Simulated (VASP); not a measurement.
Write the native input for VASP 6.6.1 that does the following.

* Task: single point
* Functional: PBE
* Potentials or basis: VASP PAW PBE potentials, release 64 (Mg_sv, W_sv)
* Cutoff: 600 eV
* k mesh: 14 × 14 × 22
* Occupations: gaussian, width 0.1 eV
* Spin: no spin polarisation
* Dipole correction: no
* Further INCAR settings: ALGO = Normal; EDIFF = 1e-06; NBANDS = 19

The structure of MgW lies in POSCAR:

```
MgW
1.0
    3.8663676062      0.0000000000      0.0000000000
    0.0000000000      3.8663676062      0.0000000000
    0.0000000000      0.0000000000      2.5900352985
Mg W
1 1
Direct
    0.5000000000      0.5000000000      0.0000000000
    0.0000000000      0.0000000000      0.0000000000
```

The cell was generated, and may not be a known phase.

These files were run (other wordings do the same):

INCAR

```
PREC = Accurate
ENCUT = 600
EDIFF = 1E-6
ISMEAR = 0
SIGMA = 0.1
LREAL = F
LASPH = T
NELM = 120
ALGO = Normal
ISIF = 2
LWAVE = F
LCHARG = F
GGA = PE
NBANDS = 19
GGA_COMPAT = F
```

KPOINTS

```
regular mesh
0
Gamma
  14 14 22
```

Potentials or basis: VASP PAW PBE potentials, release 64 (Mg_sv, W_sv).

Launch:

```sh
$ cat potpaw_PBE.64/Mg_sv/POTCAR potpaw_PBE.64/W_sv/POTCAR > POTCAR
$ mpirun -np 1 vasp_std > vasp.out
```

Results of the run:

```json
{
  "Pressure": "0.0 GPa",
  "Band gap on the k mesh": "zero (bands 12 and 13 overlap by 2.41 eV)"
}
```

Caveat: the cutoff is under 1.25 times the usual one of these potentials, so pressure, stress and relaxed cells hold a basis-set (Pulay) error; spin-orbit coupling is left out, which moves the levels of the heavy elements.

Wall time 3.3 min on 1 thread of Intel(R) Xeon(R) Platinum 8488C (Sapphire Rapids), on a shared host, peak memory 0.47 GiB.

Refining the calculation:

A setting needs another look in the VASP run above. ENCUT = 600 eV leaves little margin over the default cutoff (ENMAX) of the Mg_sv potential. An incomplete basis shows most in the stress, where it acts as a false pressure (Pulay stress), and so also in a relaxed cell. The usual choice for stresses is about 1.3 times the largest ENMAX.

The run was repeated with this line in the INCAR, and nothing else changed:

```
ENCUT = 650
```

|  | first run | second run |
| --- | --- | --- |
| pressure (GPa) | 0.00 | -0.19 |

Here the changes are small in absolute terms, which could only be known by checking.

Both runs used VASP 6.6.1, the later one in a build with local bug fixes that don't change this comparison. The second took 130 s on one core of an Intel Xeon 6975P-C, on a shared host.
